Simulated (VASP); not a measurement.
## GaN: GW quasiparticle gap

How does the gap of GaN change from the starting functional to GW? The cell is of the wurtzite type, one of the forms listed for this formula. The start is a cell from a database of measured crystal structures.

Calculated with VASP 6.6.1; PBE; plane waves and PAW (Ga_d_GW, N_GW), in the first sound run; inputs show where later runs differ.

Experimental background.

“Momentum selectivity and anisotropy effects in the nitrogen K-edge resonant inelastic X-ray scattering from GaN” (2004, arxiv:cond-mat/0412304) quotes from earlier work for GaN, wurtzite (quoted literature value, sample not specified): band gap (experimental optical band gap (direct, Gamma)) 3.4 eV [Rounded literature optical gap quoted in passing for comparison with the calculation …].

Most raw output is cut from this account.

The database entry behind the starting cell differs from later determinations by our own check (about 0.3 % short, ideal inner coordinate), so it need not match the best structure at ambient conditions.

### 1. The starting structure

It takes space group P6_3mc (No. 186, hexagonal). The conventional cell has a = 3.180 Å, b = 3.180 Å, c = 5.166 Å, α = 90.00°, β = 90.00°, γ = 120.00°. Nearest to Ga lie 4 N at 1.94 to 1.95 Å. N has 4 Ga at 1.94 to 1.95 Å nearest. Farther neighbours and most contacts between anions are not listed.

Structure file:

```xyz
4
Lattice="3.1800 0.0000 0.0000 -1.5900 2.7540 0.0000 0.0000 0.0000 5.1660" Properties=species:S:1:pos:R:3 pbc="T T T"
Ga    0.0000    1.8360    0.0000
Ga    1.5900    0.9180    2.5830
N     0.0000    1.8360    1.9373
N     1.5900    0.9180    4.5203
```

### 2. Ground state, k-mesh 3×3×2

The orbitals come from a self-consistent PBE run with a tight EDIFF and a narrow smearing. KPOINTS_OPT adds the bands along a path, which shows whether the mesh holds the band edges.

INCAR reads:

```
SYSTEM = GaN
PREC = Accurate
ENCUT = 450
EDIFF = 1E-08
NELM = 100
ISMEAR = 0
SIGMA = 0.01
LREAL = .FALSE.
ALGO = Normal
GGA = PE
NBANDS = 24
LORBIT = 11
LWAVE = .TRUE.
LCHARG = .FALSE.
KPAR = 2
```

POSCAR reads:

```
GaN
1.0
    3.1800000000      0.0000000000      0.0000000000
   -1.5900000000      2.7539607840      0.0000000000
    0.0000000000      0.0000000000      5.1660000000
Ga N
2 2
Direct
    0.3333333333      0.6666666667      0.0000000000
    0.6666666667      0.3333333333      0.5000000000
    0.3333333333      0.6666666667      0.3750000000
    0.6666666667      0.3333333333      0.8750000000
```

KPOINTS reads:

```
Automatic mesh
0
Gamma
3 3 2
0 0 0
```

KPOINTS_OPT reads:

```
Line mode
12
Line-mode
Reciprocal
  0.00000000   0.00000000   0.00000000 GAMMA
  0.50000000   0.00000000   0.00000000 M

  0.50000000   0.00000000   0.00000000 M
  0.33333333   0.33333333   0.00000000 K

  0.33333333   0.33333333   0.00000000 K
  0.00000000   0.00000000   0.00000000 GAMMA

  0.00000000   0.00000000   0.00000000 GAMMA
  0.00000000   0.00000000   0.50000000 A

  0.00000000   0.00000000   0.50000000 A
  0.50000000   0.00000000   0.50000000 L

  0.50000000   0.00000000   0.50000000 L
  0.33333333   0.33333333   0.50000000 H

  0.33333333   0.33333333   0.50000000 H
  0.00000000   0.00000000   0.50000000 A

  0.50000000   0.00000000   0.50000000 L
  0.50000000   0.00000000   0.00000000 M

  0.33333333   0.33333333   0.00000000 K
  0.33333333   0.33333333   0.50000000 H
```

The projector-augmented-wave data sets are Ga_d_GW and N_GW (PBE family, release 64).

Launch:

```sh
$ mpirun -np 8 vasp_std
```

The job ended after 6.8 s (8 MPI ranks of Intel Xeon 6975P-C (Granite Rapids), shared host; peak memory 0.97 GiB).

Numbers from this step:

- free energy (TOTEN): -23.96 eV
- Fermi energy: 5.444 eV
- pressure: 5.901 GPa
- least gap on mesh and path: 1.937 eV
- least direct gap on mesh and path: 1.937 eV

The highest empty bands on the path are converged less tightly, to about 0.1 eV. The electronic bands at the labelled points (eV, zero at the valence-band top; v1 is the highest filled band, c1 the lowest empty one):

```
          point     v4     v3     v2     v1    c1    c2    c3    c4
              Γ  -1.07  -0.07   0.00   0.00  1.94  4.24  9.24  9.83
0.45 of the way  -2.58  -1.91  -0.64  -0.42  4.10  5.89  7.54  8.60
              M  -4.31  -2.80  -2.29  -0.99  5.00  5.56  6.03  8.66
0.45 of the way  -4.28  -3.56  -2.42  -1.78  5.60  6.37  6.50  8.53
              K  -5.38  -3.07  -3.07  -2.74  5.06  7.85  7.85  8.42
0.45 of the way  -4.04  -2.72  -1.22  -1.12  5.29  6.80  7.24  7.58
              Γ  -1.07  -0.07   0.00   0.00  1.94  4.24  9.24  9.83
0.45 of the way  -0.95  -0.95  -0.14  -0.14  2.99  4.33  8.90  9.70
              A  -0.55  -0.55  -0.55  -0.55  4.25  4.25  8.49  8.49
0.45 of the way  -2.05  -2.05  -1.22  -1.22  5.28  5.28  7.61  7.61
              L  -1.97  -1.97  -1.95  -1.95  4.36  4.36  7.78  7.78
0.45 of the way  -3.11  -3.11  -1.65  -1.65  5.21  5.21  8.10  8.10
              H  -4.26  -4.26  -1.52  -1.52  6.43  6.43  7.29  7.29
0.45 of the way  -2.34  -2.34  -1.90  -1.90  5.68  5.68  7.75  7.75
              A  -0.55  -0.55  -0.55  -0.55  4.25  4.25  8.49  8.49
      jump to L  -1.97  -1.97  -1.95  -1.95  4.36  4.36  7.78  7.78
0.45 of the way  -3.23  -2.53  -1.70  -1.36  4.20  5.03  7.69  7.78
              M  -4.31  -2.80  -2.29  -0.99  5.00  5.56  6.03  8.66
      jump to K  -5.38  -3.07  -3.07  -2.74  5.06  7.85  7.85  8.42
0.45 of the way  -5.13  -3.18  -2.36  -2.36  5.71  7.32  7.32  8.24
              H  -4.26  -4.26  -1.52  -1.52  6.43  6.43  7.29  7.29
```

Of the projections kept (Ga, N), the largest for each band there; the rest of the weight can lie on other orbitals:

```
point      v4      v3      v2      v1       c1       c2       c3       c4
    Γ  N 0.71  N 0.78  N 0.78  N 0.78   N 0.59  Ga 0.71   N 0.82  Ga 1.00
    M  N 0.53  N 0.65  N 0.63  N 0.72  Ga 0.88  Ga 0.59  Ga 0.52   N 0.65
    K  N 0.54  N 0.60  N 0.60  N 0.62  Ga 0.89   N 0.56   N 0.56   N 0.72
    Γ  N 0.71  N 0.78  N 0.78  N 0.78   N 0.59  Ga 0.71   N 0.82  Ga 1.00
    A  N 0.74  N 0.74  N 0.74  N 0.74   N 0.54   N 0.54  Ga 0.62  Ga 0.62
    L  N 0.67  N 0.67  N 0.67  N 0.67  Ga 0.73  Ga 0.73  Ga 0.76  Ga 0.76
```

The cell has a gap of 1.94 eV on mesh and path and a pressure of +5.9 GPa, which holds the misfit of the given cell and coordinates with this functional, and any error of cutoff, mesh and data sets. Spin-orbit coupling is left out, which can shift or reorder these edges. Forces of up to 0.12 eV/Å remain in these settings.

### 3. Empty bands, k-mesh 3×3×2

ALGO = Exact makes the empty bands from the converged ground state in one step. LOPTICS writes the k-derivatives of the orbitals (WAVEDER), which give the long-wavelength limit of the screening.

INCAR reads:

```
SYSTEM = GaN
PREC = Accurate
ENCUT = 450
ISMEAR = 0
SIGMA = 0.01
LREAL = .FALSE.
GGA = PE
NBANDS = 104
ALGO = Exact
NELM = 1
LWAVE = .TRUE.
LCHARG = .FALSE.
LOPTICS = .TRUE.
NEDOS = 1000
CSHIFT = 0.1
```

POSCAR is that of step 2.

KPOINTS is that of step 2.

Launch:

```sh
$ mpirun -np 8 vasp_std
```

It took 3.4 s on 8 MPI ranks; peak memory 1 GiB; 18 s of CPU time.

The gap is read at the computed k points alone, so it is an upper bound if they miss the band edges.

A gap read on the k-mesh alone can miss the band edges.

This step gave:

| Quantity | Value |
| --- | --- |
| gap on the k-mesh | 1.937 eV |
| least direct gap on the k-mesh | 1.937 eV |

WAVECAR now holds 104 bands for 36 electrons. Its independent-particle dielectric tensor has xx, yy, zz = 11.6, 11.6, 9.6 on this mesh, which isn't tested for convergence in mesh or bands and lacks local fields.

### 4. G0W0, k-mesh 3×3×2

This step: G0W0 on PBE; plane waves and PAW (Ga_d_GW, N_GW) (VASP 6.6.1).

G0W0 keeps orbitals and screening fixed and shifts each of the lowest NBANDSGW levels once.

INCAR reads:

```
SYSTEM = GaN
PREC = Accurate
ENCUT = 450
ISMEAR = 0
SIGMA = 0.01
LREAL = .FALSE.
GGA = PE
NBANDS = 104
ALGO = EVGW0
NELMGW = 1
ENCUTGW = 100
NOMEGA = 48
PRECFOCK = Fast
NBANDSGW = 32
LWAVE = .FALSE.
LCHARG = .FALSE.
```

POSCAR is that of step 3.

KPOINTS is that of step 3.

Launch:

```sh
$ mpirun -np 8 vasp_std
```

Wall time 8.4 s (8 MPI ranks); peak memory 1 GiB; 53 s of CPU time.

Numbers from this step:

| Item | Value |
| --- | --- |
| quasiparticle gap on the mesh | 2.950 eV |
| smallest direct quasiparticle gap on the mesh | 2.950 eV |
| gap of the starting orbitals on the mesh | 1.937 eV |

GW takes the gap from 1.937 to 2.950 eV. Spin-orbit coupling is left out. The value holds for 104 bands, ENCUTGW = 100 eV and this mesh, and isn't shown to be converged in them.

### 5. Ground state, k-mesh 3×3×4

This step: PBE; plane waves and PAW (Ga_d_GW, N_GW) (VASP 6.6.1).

Many-body steps start from the orbitals of a self-consistent run, here PBE. EDIFF is tight for accurate orbitals, and a narrow smearing avoids fractional occupations.

INCAR reads:

```
SYSTEM = GaN
PREC = Accurate
ENCUT = 450
EDIFF = 1E-08
NELM = 100
ISMEAR = 0
SIGMA = 0.01
LREAL = .FALSE.
ALGO = Normal
GGA = PE
NBANDS = 24
LORBIT = 11
LWAVE = .TRUE.
LCHARG = .FALSE.
KPAR = 4
```

POSCAR is that of step 4.

KPOINTS reads:

```
Automatic mesh
0
Gamma
3 3 4
0 0 0
```

Launch:

```sh
$ mpirun -np 8 vasp_std
```

Wall time 2.8 s (8 MPI ranks); peak memory 1.1 GiB; 15 s of CPU time.

The cell has a gap of 1.94 eV on this mesh and a pressure of +6.1 GPa, which holds the misfit of the given cell and coordinates with this functional, and any error of cutoff, mesh and data sets. Spin-orbit coupling is left out, which can shift or reorder these edges. Forces of up to 0.12 eV/Å remain in these settings.

### 6. Empty bands, k-mesh 3×3×4

The empty bands are made again, for the run that follows.

INCAR reads:

```
SYSTEM = GaN
PREC = Accurate
ENCUT = 450
ISMEAR = 0
SIGMA = 0.01
LREAL = .FALSE.
GGA = PE
NBANDS = 104
ALGO = Exact
NELM = 1
LWAVE = .TRUE.
LCHARG = .FALSE.
LOPTICS = .TRUE.
NEDOS = 1000
CSHIFT = 0.1
```

POSCAR is that of step 5.

KPOINTS is that of step 5.

Launch:

```sh
$ mpirun -np 8 vasp_std
```

Wall time 4.2 s (8 MPI ranks); peak memory 1.2 GiB.

### 7. G0W0, k-mesh 3×3×4

This step: G0W0 on PBE; plane waves and PAW (Ga_d_GW, N_GW) (VASP 6.6.1).

The mesh goes to 3×3×4.

INCAR reads:

```
SYSTEM = GaN
PREC = Accurate
ENCUT = 450
ISMEAR = 0
SIGMA = 0.01
LREAL = .FALSE.
GGA = PE
NBANDS = 104
ALGO = EVGW0
NELMGW = 1
ENCUTGW = 100
NOMEGA = 48
PRECFOCK = Fast
NBANDSGW = 32
LWAVE = .FALSE.
LCHARG = .FALSE.
```

POSCAR is that of step 6.

KPOINTS is that of step 6.

Launch:

```sh
$ mpirun -np 8 vasp_std
```

Elapsed: 22 s, on 8 MPI ranks; peak memory 1.1 GiB.

The gap is now 2.992 eV, +42 meV against the GW run before. The band edges change places after GW: the least gap now runs from band 16 at Γ to band 19 at Γ, while the states that bound the starting gap (band 17 at Γ, band 19 at Γ) lie 3.050 eV apart. Spin-orbit coupling is left out.

### 8. Ground state, k-mesh 6×6×4

This step: PBE; plane waves and PAW (Ga_d_GW, N_GW) (VASP 6.6.1).

Many-body steps start from the orbitals of a self-consistent run, here PBE. A small SIGMA keeps every occupation at zero or full.

INCAR reads:

```
SYSTEM = GaN
PREC = Accurate
ENCUT = 450
EDIFF = 1E-08
NELM = 100
ISMEAR = 0
SIGMA = 0.01
LREAL = .FALSE.
ALGO = Normal
GGA = PE
NBANDS = 24
LORBIT = 11
LWAVE = .TRUE.
LCHARG = .FALSE.
KPAR = 8
```

POSCAR is that of step 7.

KPOINTS reads:

```
Automatic mesh
0
Gamma
6 6 4
0 0 0
```

Launch:

```sh
$ mpirun -np 8 vasp_std
```

Elapsed: 3.6 s, on 8 MPI ranks; peak memory 1.3 GiB; 20 s of CPU time.

The cell has a gap of 1.97 eV on this mesh and a pressure of +5.7 GPa, which holds the misfit of the given cell and coordinates with this functional, and any error of cutoff, mesh and data sets. Spin-orbit coupling is left out, which can shift or reorder these edges. Forces of up to 0.14 eV/Å remain in these settings.

### 9. Empty bands, k-mesh 6×6×4

INCAR reads:

```
SYSTEM = GaN
PREC = Accurate
ENCUT = 450
ISMEAR = 0
SIGMA = 0.01
LREAL = .FALSE.
GGA = PE
NBANDS = 104
ALGO = Exact
NELM = 1
LWAVE = .TRUE.
LCHARG = .FALSE.
LOPTICS = .TRUE.
NEDOS = 1000
CSHIFT = 0.1
```

POSCAR is that of step 8.

KPOINTS is that of step 8.

Launch:

```sh
$ mpirun -np 8 vasp_std
```

Wall time 9.4 s (8 MPI ranks); peak memory 1.4 GiB; 59 s of CPU time.

### 10. G0W0, k-mesh 6×6×4

This step: G0W0 on PBE; plane waves and PAW (Ga_d_GW, N_GW) (VASP 6.6.1).

The mesh goes to 6×6×4.

INCAR reads:

```
SYSTEM = GaN
PREC = Accurate
ENCUT = 450
ISMEAR = 0
SIGMA = 0.01
LREAL = .FALSE.
GGA = PE
NBANDS = 104
ALGO = EVGW0
NELMGW = 1
ENCUTGW = 100
NOMEGA = 48
PRECFOCK = Fast
NBANDSGW = 32
LWAVE = .FALSE.
LCHARG = .FALSE.
```

POSCAR is that of step 9.

KPOINTS is that of step 9.

Launch:

```sh
$ mpirun -np 8 vasp_std
```

Elapsed: 3.3 min, on 8 MPI ranks; peak memory 1.7 GiB; 22 min of CPU time.

The gap is now 3.129 eV, +137 meV against the GW run before. Spin-orbit coupling is left out.

### 11. Summary

This step: GW series: G0W0 on PBE; plane waves and PAW (VASP 6.6.1).

This step runs nothing: it gathers the runs above.

Cost is wall time times ranks on a shared host, with the step that makes the empty bands. GW runs:

```
level  bands  ENCUTGW (eV)  NOMEGA  k mesh  starting gap (eV)  quasiparticle gap (eV)  direct gap (eV)  cost (core minutes)
 G0W0    104           100      48   3x3x2              1.937                    2.95             2.95                 1.57
 G0W0    104           100      48   3x3x4              1.935                   2.992            2.992                 3.49
 G0W0    104           100      48   6x6x4               1.97                   3.129            3.129                27.65
```

### 12. What came out

* G0W0 on PBE, 104 bands, ENCUTGW 100 eV, NOMEGA 48, mesh 6×6×4: 1.970 → 3.129 eV
* G0W0 on PBE, 104 bands, ENCUTGW 100 eV, NOMEGA 48, mesh 3×3×2: 1.937 → 2.950 eV

G0W0 gives a quasiparticle gap of 3.129 eV on the mesh, 1.16 eV over the PBE gap on the same mesh. On mesh and path the starting valence top lies at Γ and the conduction bottom at Γ, so the starting gap is direct. Both points lie on the GW mesh. The steps of the series move the gap by +42, +137 meV; the last costs 7.9 times the one before. The last step lies outside a tolerance of 30 meV, picked for this account, and the last two together move the gap by +179 meV. Every mesh holds the starting band edges. Bands and response cutoff weren't varied. In the run G0W0 on PBE with 104 bands, ENCUTGW 100 eV and the 3×3×4 mesh, the band edges change places after GW: the least gap now runs from band 16 at Γ to band 19 at Γ, while the states that bound the starting gap (band 17 at Γ, band 19 at Γ) lie 3.050 eV apart. Its difference to runs where they don't change places compares unlike states. In Ga_d_GW the d shell is in the valence without all the semicore s and p states of the same shell; those stay frozen in the core, and how far that moves the GW gap wasn't tested here. Spin-orbit coupling is left out; with Ga in the cell it can split or shift band edges, by an amount that depends on which atoms form them and isn't tested here. The given cell is kept, although it stands at +5.9 GPa at PBE and ENCUT = 450 eV, which holds the mismatch of the given cell with this functional and any basis-set error. Not tabulated here, as repeats of values shown or as unfit to read for their mesh, reference level or band range: eps2 curves (empty bands); eps1 curves and static values (empty bands); gaps (empty bands).

Computed beside measured:

| quantity | measured | PBE | G0W0 on PBE |
| --- | --- | --- | --- |
| band gap (direct gap) (eV) | 3.4 | 1.94 (-1.46 eV) | 3.13 (-0.27 eV) |

Measured values from arxiv:cond-mat/0412304 (2004).

Verdict: The band gap is off by -0.27 eV at G0W0 on PBE: fair agreement. An optical gap can lie under the band gap by the exciton's binding. Zero-point and thermal motion shift the measured gap. No cell relaxation is part of this session.

### A fault in the set-up: too few frequencies

The frequency grid of the run of step 4 drew no warning, which doesn't mean that it is fine enough. With NOMEGA = 48 and the range left to VASP, the grid reaches 225 eV, and near 10 eV its points lie 0.66 eV apart. A coarse grid also brings a wide broadening, because the default CSHIFT goes as OMEGAMAX/NOMEGA, and that shifts the quasiparticle levels.

The cure is more frequencies, with the end of the grid's dense part (OMEGAMAX) set by hand. CSHIFT is fixed as well, or the broadening would change with every grid. After a fresh ground state and empty bands, the GW step runs with these changes:

```diff
-NOMEGA = 48
+NOMEGA = 384
+MAXMEM = 1400
+OMEGAMAX = 30
+CSHIFT = 0.2
```

MAXMEM only caps each rank's memory. Started by `mpirun -np 4 vasp_std`, it gives these band edges in OUTCAR:

```text
 k-point   1 :       0.0000    0.0000    0.0000
  band No.  KS-energies  QP-energies   sigma(KS)   V_xc(KS)     V^pw_x(r,r')   Z            occupation Imag(sigma)
    ...
     18       5.3299       5.0619     -18.1433     -17.7857     -21.8308       0.7492       2.0000       0.0461
     19       7.2665       7.9720     -12.5129     -13.4276      -8.5811       0.7713       0.0000      -0.0440
```

One finer run alone wouldn't show convergence, so it is part of a series:

| run | NOMEGA | OMEGAMAX (eV) | CSHIFT (eV) | spacing near 10 eV (eV) | gap (eV) | wall time |
| --- | --- | --- | --- | --- | --- | --- |
| first run | 48 | default | default | 0.66 | 2.950 | 8.4 s |
| the same again | 48 | default | default | 0.66 | 2.950 | 12 s |
| test | 192 | 30 | 0.4 | 0.30 | 2.934 | 13 s |
| test | 192 | 30 | 0.2 | 0.30 | 2.909 | 17 s |
| rerun | 384 | 30 | 0.2 | 0.15 | 2.910 | 20 s |

Doubling the grid from 192 to 384 points moves the gap by 1 meV. Halving the broadening from 0.4 to 0.2 eV moves it by 24 meV. That leaves about 0.02 eV of doubt from the frequency integration. The first run was on 8 MPI ranks of Intel Xeon 6975P-C (Granite Rapids), shared host. The new runs used another build of VASP 6.6.1, on 4 MPI ranks of AMD EPYC (Zen 4) in a virtual machine, shared host.

Each of these GW runs was repeated in this way:

| run | first gap (eV) | rerun (eV) | change (eV) | NOMEGA | last doubling (eV) | wall time, on various hosts |
| --- | --- | --- | --- | --- | --- | --- |
| G0W0 on PBE, 3×3×2 mesh (step 4) | 2.950 | 2.910 | -0.040 | 48 → 384 | +0.001 | 8.4 s (8 ranks) → 20 s (4 ranks) |
| G0W0 on PBE, 3×3×4 mesh (step 7) | 2.992 | 2.967 | -0.024 | 48 → 384 | -0.001 | 22 s (8 ranks) → 37 s (8 ranks) |
| G0W0 on PBE, 6×6×4 mesh (step 10) | 3.129 | 3.112 | -0.017 | 48 → 384 | +0.001 | 3.3 min (8 ranks) → 4.1 min (8 ranks) |

The coarse grids put every gap too high, by 0.02 to 0.04 eV. The reruns' values replace them. Differences between these gaps change by up to 0.023 eV. Any other number above that rests on the quasiparticle levels is still that of the coarse grid. Convergence in the bands, the response cutoff and the k mesh is a separate matter, which this test doesn't settle.

[Lines on the potential files, build, host, timing and source positions are cut from VASP's logs without a mark.]

[Logs are printed without paths, hosts, clocks, repeated set-up lines and the standing remarks that a program may print on its own settings, such as how far it seeks lower states.]

[Hosts, paths, dates, database ids (printed as entryN), source tags and the programs' standing remarks are cut or masked in the printed files.]

[Pressures printed for these runs are not shown converged in the cutoff: they can be off by several GPa and have the wrong sign.]

[In band tables of VASP the shares of atoms and orbitals are scaled to a sum of 1 inside the atoms' spheres.]
